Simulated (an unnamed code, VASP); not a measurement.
# GaAs: VASP beside the unnamed code, part 2 of 2

Aim: how closely do two programs agree when they are given the same cell, functional and k mesh? The cell is taken from a series of runs on this material, whose earlier steps may have relaxed, scaled, displaced or heated it; both programs get it as it stands.

VASP 6.6.1 and the unnamed code.

So far: The structure; VASP: zone-centre phonons, LDA.

**3. The unnamed code: zone-centre phonons, LDA**

Level of this step: the unnamed code beside VASP: Kohn-Sham DFT, plane waves, LDA (unnamed code).

Unnamed-code runs on norm-conserving files, of PseudoDojo where its log says so.

The same cell, functional (in two slightly different forms) and mesh now go to the unnamed code.

input.yaml

```yaml
crystal:
  lattice:
    - [-2.800288635, 0.0, 2.800288635]
    - [0.0, 2.800288635, 2.800288635]
    - [-2.800288635, 2.800288635, 0.0]
  atoms:
    - { symbol: Ga, position: [0.0, 0.0, 0.0] }
    - { symbol: As, position: [0.25, 0.25, 0.25] }
kpoints:
  mp_grid: { grid: [8, 8, 8] }
hamiltonian:
  xc: lda
  pseudopotentials: { kind: nc, accuracy: standard }
scf:
  occupations: { method: fixed }
output:
  eigenvalues: true
basis:
  ecutwfc: 1088.455
phonons:
  method: dfpt
  dielectric: true
  rigid_motions: translations
  qmesh: [2, 2, 2]
  temperatures: { t_max: 1000, t_step: 50 }
  qpath:
    path:
      - [[0.0, 0.0, 0.0], [0.0, 0.5, 0.5], [0.0, 0.625, 0.375]]
      - [[-0.375, 0.375, 0.0], [0.0, 0.0, 0.0], [0.0, 0.5, 0.0], [-0.25, 0.5, 0.25], [0.0, 0.5, 0.5]]
    npoints: 12
```

On the command line:

```sh
$ dft run input.yaml --threads 4 --pin off --max-ram 16384MiB --backend cpu --events-out ev --progress --plain --runs-dir out
```

The program printed:

```text
Warning: basis.ecutwfc = 1088.455 eV is below the records' recommended 1088.45545 eV, and the density's cutoff is lower with it unless basis.ecutrho_ratio is high enough to keep the records' density cutoff: compare with a run at a higher cutoff
Warning: phonons: the dynamical matrix that this run interpolates holds no multipole term above the dipole-dipole one, and a site of this crystal is no centre of inversion, so its interpolated transverse optical and acoustic branches and sound speeds can stay off near Gamma, and the density of states and the thermodynamics with them. What a run solves at a wave vector of phonons.qpoints, Gamma apart, where the deck admits one, is free of this, and under fd what a larger phonons.supercell samples
Engine: dft, aarch64-unknown-linux-gnu
Pseudopotentials: kind: nc
Pseudopotential: Ga, nc, valence charge 13, recommended cutoff 1088.45545 eV (normal), Ga.nc.paw (PseudoDojo's, or run here from an input of PseudoDojo's; its table is named by hamiltonian.pseudopotentials.accuracy)
Pseudopotential: As, nc, valence charge 15, recommended cutoff 1088.45545 eV (normal), As.nc.paw (PseudoDojo's, or run here from an input of PseudoDojo's; its table is named by hamiltonian.pseudopotentials.accuracy)
Functional definition: SPW92
  exchange = slater_x
  correlation = pw_c
Crystal: 2 atoms, lattice volume = 43.918 Å³
Basis set: ecut = 1088.455 eV, 3527 PW (Γ), exchange–correlation on 90×90×90 points (8 copies of the dense FFT grid, shifted against one another)
Bands: 18, of which v1, the nominal top of the filled ones, is band 14 counted from 1 (13 counted from 0)
Symmetry: 24 space group operations
k-points: 95 of 512 (irreducible under 4 space group operations, time reversal used)
Non-local potential: Ga, projectors of the file, l = 0: 2, l = 1: 2, l = 2: 2
Non-local potential: As, projectors of the file, l = 0: 2, l = 1: 2, l = 2: 2
Initial density: superposition of atomic densities (chi_scale 0.1, normalization cell, long waves kept (reshape's long-wave potential 0.00 eV rms))
Initial wavefunctions: pseudopotential atomic-orbital guess
Functional: x = slater, c = lda
SCF iter   1: F=—  HF=-4962.478729 eV  |F-HF|=—  |Δ(HF+E_count)|=         —  Δρ=3.61e-2  dr2=4.36e-1  ethr=3.10e-3  ⟨swp⟩=4.5  Hψ=7250  notcnv=0  defer=171
preconditioner: auto → none  [insulator: Δε(μ)=0.546 eV  Ē_g=15.846 eV  n_scr=14 (ndim 8)  ℏωp=23.8 eV  f_vac=0.000  ε∞_Penn≈3.3]
SCF iter   2: F=—  HF=-4962.348955 eV  |F-HF|=—  |Δ(HF+E_count)|=   1.30e-1  Δρ=1.50e-2  dr2=7.29e-2  ethr=1.56e-3  ⟨swp⟩=2.0  Hψ=2677  notcnv=0  defer=173
SCF iter   3: F=—  HF=-4962.330835 eV  |F-HF|=—  |Δ(HF+E_count)|=   1.81e-2  Δρ=3.42e-3  dr2=4.20e-3  ethr=2.60e-4  ⟨swp⟩=3.0  Hψ=3246  notcnv=0  defer=176
SCF iter   4: F=—  HF=-4962.329352 eV  |F-HF|=—  |Δ(HF+E_count)|=   1.48e-3  Δρ=1.22e-3  dr2=1.54e-4  ethr=1.50e-5  ⟨swp⟩=3.1  Hψ=2701  notcnv=0  defer=180
SCF iter   5: F=—  HF=-4962.329316 eV  |F-HF|=—  |Δ(HF+E_count)|=   3.65e-5  Δρ=1.27e-4  dr2=3.11e-6  ethr=5.51e-7  ⟨swp⟩=2.6  Hψ=2792  notcnv=0  defer=180
SCF iter   6: F=—  HF=-4962.329408 eV  |F-HF|=—  |Δ(HF+E_count)|=   9.20e-5  Δρ=1.85e-5  dr2=5.44e-8  ethr=1.11e-8  ⟨swp⟩=2.2  Hψ=2972  notcnv=0  defer=178
SCF iter   7: F=—  HF=-4962.329408 eV  |F-HF|=—  |Δ(HF+E_count)|=   7.53e-9  Δρ=3.60e-6  dr2=2.10e-9  ethr=1.94e-10  ⟨swp⟩=2.0  Hψ=2565  notcnv=0  defer=178
SCF iter   8: F=-4962.329408 eV  HF=-4962.329408 eV  |F-HF|=2.00e-11  |Δ(HF+E_count)|=  1.27e-10  Δρ=9.75e-7  dr2=8.40e-11  ethr=1.00e-12  ⟨swp⟩=9.9  Hψ=11572  notcnv=0
SCF 1 converged in 8 iterations: F = -4962.329408 eV  dr2 = 8.40e-11
DFPT response loops at Γ: preconditioner auto → none (the input reference at scf.mixing.eps_inf says where Resta's filter doesn't serve); β = 0.50; Broyden in place of MSR1
── the response to a field inside a basis, on 10×10×10 k-points: an SCF that follows is theirs, and a resumed run solves both again ──
Bands: 15, of which v1, the nominal top of the filled ones, is band 14 counted from 1 (13 counted from 0)
k-points: 110
Initial density: handed on by an earlier stage of this run
Initial wavefunctions: pseudopotential atomic-orbital guess (no wavefunctions were taken with the density)
Eigensolver: Dense (110 Hₖ)
SCF iter   1: F=—  HF=-4962.326761 eV  |F-HF|=—  |Δ(HF+E_count)|=         —  Δρ=2.45e-4  dr2=1.99e-5  ethr=1.00e-1
preconditioner: auto → none  [insulator: Δε(μ)=0.527 eV  Ē_g=13.126 eV  n_scr=14 (ndim 8)  ℏωp=23.8 eV  f_vac=0.067  ε∞_Penn≈4.3]
SCF iter   2: F=—  HF=-4962.326756 eV  |F-HF|=—  |Δ(HF+E_count)|=   5.43e-6  Δρ=1.07e-4  dr2=1.46e-6  ethr=7.12e-8
SCF iter   3: F=—  HF=-4962.326756 eV  |F-HF|=—  |Δ(HF+E_count)|=   1.66e-7  Δρ=4.33e-5  dr2=2.10e-7  ethr=5.20e-9
SCF iter   4: F=-4962.326756 eV  HF=-4962.326756 eV  |F-HF|=3.42e-10  |Δ(HF+E_count)|=   4.55e-9  Δρ=8.37e-6  dr2=4.52e-9  ethr=7.49e-10
SCF 1 converged in 4 iterations: F = -4962.326756 eV  dr2 = 4.52e-9
DFPT response loops at Γ: mixed as the last ones told, above
WARN: field response: ε∞ stands inside a basis, on 10×10×10 points; the force constants stand on the 8×8×8 k-mesh, whose period is 8.78 times the interband length at k = (0.0000, 0.0000, 0.0000), direct gap 0.493 eV, under 14: take them and everything formed from them as unconverged, and compare with a denser kpoints.mp_grid
NSCF: frozen V_eff on 29 k-points
NSCF: frozen V_eff on 300 k-points
DFPT response loops at q = (0, 0, -0.5) (fractional): preconditioner auto → Resta (q_TF=auto, 2.531 Å⁻¹)  ε∞=11.0 (no band partly filled); β = 1.00, the filter's whole step (`scf.mixing.beta` (0.50) is not read by the response loops at its default; to damp them type it under 1.00, their step now; it binds the ground state too); Broyden in place of MSR1
NSCF: frozen V_eff on 190 k-points
DFPT response loops at q = (0, -0.5, -0.5) (fractional): mixed as the last ones told, above
SCF converged after 8 iterations
Free energy (F): -4962.329408 eV
Harris-Foulkes:  -4962.329408 eV  (|F-HF|=2.00e-11)
Internal energy: -4962.329408 eV  (E = F + TS)
E sigma→0 (E₀):  -4962.329408 eV
Fermi energy:    8.892458 eV
--- Per-component energies (eV) ---
  E_band       = -297.237794
  E_kinetic    = 3771.351990
  E_local      = -3939.608741  (includes V_loc(G=0)·N_el)
  E_nonlocal   = -2417.820558
  E_hartree    = 1544.666146
  E_xc         = -1196.592421
  E_vxc        = -800.492765  (∫ρ·V_xc dr)
  E_ewald      = -2724.325824
  E_smearing   = -0.000000  (= −TS)
  E_closure    = 0.000000  (closes the sum)
  Σ components = -4962.329408   (vs F -4962.329408, Δ=0.00e0)
--- Band table (eV; the first three rows and the last of 95) ---
  k-point 0: bands = [... 10 lower, -4.0991, 8.8925, 8.8925, 8.8925, 9.3853, 12.5932, 12.5932, 12.5932]
  k-point 1: bands = [... 10 lower, -3.9093, 6.8698, 8.6445, 8.6445, 10.4665, 12.9538, 12.9538, 13.0605]
  k-point 2: bands = [... 10 lower, -3.3792, 4.6340, 8.1845, 8.1845, 10.2875, 13.4819, 13.4819, 14.8474]
  k-point 94: bands = [... 10 lower, -1.4828, 1.8831, 6.1092, 6.1092, 10.1973, 10.4392, 19.1649, 19.1649]
--- Phonons (Γ-DFPT): 2 representative perturbations + reference, on 95 of 512 k-points (Σ response iterations 7) ---
  k mesh reduced under 4 symmetry operations, with k and −k counted as one. Each operation leaves every solved perturbation unchanged. A smaller set is not considered because the run solves the response to a homogeneous field
  ASR residual: 3.419e-4 → 0.000e0 eV/Å²; symmetrization residual: 1.630e-4 eV/Å²
  ASR residual per site (eV/Å²): 3.42e-4 3.38e-4
  Γ frequencies (cm⁻¹): 0.00 0.00 0.00 269.40 269.40 269.40
  ε∞ (high-frequency dielectric tensor):
       13.991439    -0.000000     0.000000
       -0.000000    13.991439    -0.000000
        0.000000    -0.000000    13.991439
  ε⁰ (static dielectric tensor: ions relaxed, cell fixed):
       15.793884    -0.000000     0.000000
       -0.000000    15.793884    -0.000000
        0.000000    -0.000000    15.793884
  ε⁰ − ε∞ (ionic part):
        1.802446    -0.000000     0.000000
       -0.000000     1.802446    -0.000000
        0.000000    -0.000000     1.802446
  softest optical mode at Γ: 269.40 cm⁻¹; the repairs (sum rule, projections) moved no ω² at Γ by more than (2.27 cm⁻¹)²
  Born effective charges Z* (e; rows j = field, columns β = displacement):
    site 0:
         2.05343   -0.00000   -0.00000
        -0.00000    2.05343   -0.00000
         0.00000    0.00000    2.05343
    site 1:
        -2.05343    0.00000    0.00000
         0.00000   -2.05343    0.00000
        -0.00000   -0.00000   -2.05343
  Z* charge neutrality: 9.175e-4 e pre-enforcement
  solved inside a basis spanned on kpoints, on 10×10×10 k-points transformed towards the longest dipole: ε∞ is read to err by 4.2e-2, Z* by 1.6e-2 e (field_mesh: kpoints solves on kpoints); Z* is corrected for what the basis lacks
  optical modes at Γ without the LO–TO term, one row a degenerate level:
      ω (cm⁻¹)  modes    IR ((D/Å)²/amu)
        269.40      3             8.0810
  optical modes at Γ + LO–TO along q̂ = [1.0000, 0.0000, 0.0000]:
      ω (cm⁻¹)  modes    IR ((D/Å)²/amu)
        269.40      2             5.3873
        286.23      1             2.6937
  optical modes at Γ + LO–TO along q̂ = [0.0000, 1.0000, 0.0000]:
      ω (cm⁻¹)  modes    IR ((D/Å)²/amu)
        269.40      2             5.3873
        286.23      1             2.6937
  optical modes at Γ + LO–TO along q̂ = [0.0000, 0.0000, 1.0000]:
      ω (cm⁻¹)  modes    IR ((D/Å)²/amu)
        269.40      2             5.3873
        286.23      1             2.6937
--- Phonons (arbitrary-q DFPT): 3 irreducible q on the 2×2×2 mesh ---
  q = [0.0000, 0.0000, 0.0000] (star 1, of the zone-centre solve; hermiticity 3.38e-5, symmetrization 9.86e-15): -0.00 -0.00 -0.00 269.40 269.40 269.40
  q = [0.0000, 0.0000, -0.5000] (star 4, 2 solved perturbations on 150 of 512 k-point pairs; hermiticity 6.76e-6, symmetrization 3.46e-12): 59.25 59.25 206.15 237.03 262.08 262.08
  q = [0.0000, -0.5000, -0.5000] (star 3, 4 solved perturbations in 308 linear systems a pass and spin channel, the states on 95 of 512 k-point pairs; hermiticity 5.67e-8, symmetrization 1.53e-12): 75.64 75.64 221.05 236.32 253.72 253.72
  sum rule: each row above includes the acoustic sum rule's correction from the zone centre's row sums; it moved no ω² by more than (1.15 cm⁻¹)²
  mesh force constants: q→R imaginary residual 1.54e-17; ASR residual 3.419e-4 → 0.000e0 eV/Å²; symmetrization residual 7.105e-15 eV/Å²
  interpolated dispersion: 75 rows × 6 modes
  density of states and harmonic sums: on the 20×20×20 q-mesh, interpolated from the force constants of a 2×2×2 supercell (with the dipole–dipole term)
  largest difference from the sums on the solved wave vectors: F 6.59e-2 eV, S 9.82e-5 and C_V 3.23e-5 eV/K
  zero-point energy: 0.067809 eV/cell   skipped modes (ω ≤ 0): 3   left out of the sums: 6.25e-5 of the cell's modes: C_V's classical limit lies that fraction below 3 k_B per atom; for a crystal, a wire or a layer, F and S can be off by more, and a phonons.interpolated_qmesh denser along its periods is the remedy for the sampling
```

Wall time 83 s (4 threads of Arm Neoverse V2, shared host); peak memory 1.2 GiB.

The column dr2 measures how far the density is from self-consistency, as an energy; F and HF (Harris–Foulkes) agree once it is small.

**4. Comparison**

Known differences besides the potentials themselves: fixed occupations in the unnamed code, narrow Gaussian smearing in VASP; VASP's run holds the zone centre alone; VASP's response is taken on the typed mesh, the unnamed code refines its own for the field response alone; the data sets hold 28 valence electrons in the unnamed code (on norm-conserving files, of PseudoDojo where its log says so) and 18 in VASP; the cutoff is 1088.45 eV in the unnamed code and 500 eV in VASP; VASP's log shows a relativistic correction to its local exchange, the unnamed code's none. Total energies have different zeros and are not compared.

Both answers:

| quantity | unnamed code | VASP | difference |
| --- | --- | --- | --- |
| ε∞ xx | 13.99 | 28.01 | -50.05 % |
| ε∞ yy | 13.99 | 28.01 | -50.05 % |
| ε∞ zz | 13.99 | 28.01 | -50.05 % |
| Born charge of Ga1 (mean of the diagonal) (e) | 2.05 | 2.21 | -0.16 |
| Born charge of As2 (mean of the diagonal) (e) | -2.05 | -2.21 | +0.16 |
| optical mode 1 to 3 (cm⁻¹) | 269.4 | 271.4 | -0.74 % |

Modes are paired by rising frequency, not by their patterns, so a pair may set unlike modes beside each other; they are those without the splitting of longitudinal modes.

**5. Further runs**

Further runs change the set-up of one program: the unnamed code's method, potentials or start, or VASP's data sets, cutoff or form of LDA. The table gives the unnamed code less VASP for each quantity, since a change that brings one quantity closer may part another.

| run | ε∞ xx (%) | ε∞ yy (%) | ε∞ zz (%) | optical mode 1 to 3 (%) | Born charge of Ga1 (mean of the diagonal) (e) | Born charge of As2 (mean of the diagonal) (e) |
| --- | --- | --- | --- | --- | --- | --- |
| as above | -50 | -50 | -50 | -0.74 | -0.16 | 0.16 |
| VASP with the data sets Ga_d and As_d and a cutoff of 600 eV | -51 | -51 | -51 | -0.27 | -0.18 | 0.18 |

**6. Outcome**

* difference in ε∞ xx (zone-centre phonons, LDA): -50 %

In words: The difference in ε∞ xx is -50 % (zone-centre phonons, LDA), beyond the 5 % picked in this series as the mark of a large difference. The data sets hold unlike numbers of valence electrons (28 in the unnamed code and 18 in VASP), so part of the differences comes from the potentials. Zone-centre phonons, LDA, VASP with the data sets Ga_d and As_d and a cutoff of 600 eV: the difference in optical mode 1 to 3 goes from -0.74 to -0.27 %. Such differences can come from data sets, numerical settings and the points named under the comparisons, not from the functional's error against experiment.

**Rerun: too coarse a k mesh for the dielectric tensor**

The main run discussed here is shown in an earlier part, not in this one.

The dielectric tensor of VASP's phonon run of GaAs at LDA with ENCUT = 500 comes from a 8×8×8 mesh. It converges far more slowly with the k mesh than the energy does, because the transitions with the least energy weigh most and often lie in a small part of the zone. VASP doesn't warn of that, so only denser meshes can show it.

The rerun has a denser mesh (without the modes, to save time). Changes to INCAR:

```diff
-IBRION = 8
-KPAR = 2
```

KPOINTS:

```
Automatic mesh
0
Gamma
48 48 48
0 0 0
```

VASP rounds the bands to 16 for these ranks. The runs of the test:

| run | k mesh | ε∞ xx | Born charge xx of the first Ga (e) | Born charge xx of the first As (e) |
| --- | --- | --- | --- | --- |
| first run | 8×8×8 | 28.012 | 2.209 | -2.209 |
| the same again | 8×8×8 | 28.012 | 2.209 | -2.209 |
| test | 12×12×12 | 17.434 | 2.071 | -2.071 |
| test | 16×16×16 | 15.040 | 2.048 | -2.048 |
| test | 24×24×24 | 13.978 | 2.041 | -2.041 |
| test | 32×32×32 | 13.781 | 2.040 | -2.040 |
| rerun | 48×48×48 | 13.714 | 2.040 | -2.040 |

The last two rows agree within 0.067 in ε∞ and 0.001 e, so these results are converged in this setting to about that. The first run was on 2 MPI ranks of Intel Xeon Platinum 8375C at 2.90GHz (Ice Lake), shared host. The new runs used another build of VASP 6.6.1, and the rerun was on 8 MPI ranks of AMD EPYC (Zen 3) in a virtual machine, shared host.

The same test was made on these other runs of the study:

| run | quantity | first | rerun |
| --- | --- | --- | --- |
| LDA phonon run, Ga_d + As_d, rerun on 48×48×48 | ε∞ xx | 28.572 | 13.729 |

ε∞ xx goes from 28.012 to 13.714 (-51.0 %), the Born charge xx of the first Ga goes from 2.209 to 2.040 e (-7.7 %) and the Born charge xx of the first As goes from -2.209 to -2.040 e (-7.7 %). These values supersede the first ones. Other numbers and conclusions that rest on the first run may be off too.

Beside the unnamed code, whose run is unchanged and keeps its own mesh (differences are the unnamed code less VASP):

| quantity | unnamed code | VASP, first | VASP, rerun | difference, first | difference, rerun |
| --- | --- | --- | --- | --- | --- |
| ε∞ xx, LDA phonon run, Ga_d + As | 13.991 | 28.012 | 13.714 | -14.021 | +0.277 |
| mean Born charge of the first Ga (e), LDA phonon run, Ga_d + As | 2.053 | 2.209 | 2.040 | -0.156 | +0.013 |
| mean Born charge of the first As (e), LDA phonon run, Ga_d + As | -2.053 | -2.209 | -2.040 | +0.156 | -0.013 |

The rerun lies closer to the unnamed code in every row, so VASP's set-up was at least part of the first difference there.

[Lines on the potential files, build, host, timing and source positions are cut from VASP's logs without a mark.]

[Logs are printed without paths, hosts, clocks, repeated set-up lines and the standing remarks that a program may print on its own settings, such as how far it seeks lower states.]

[Hosts, paths, dates, database ids (printed as entryN), source tags and the programs' standing remarks are cut or masked in the printed files.]
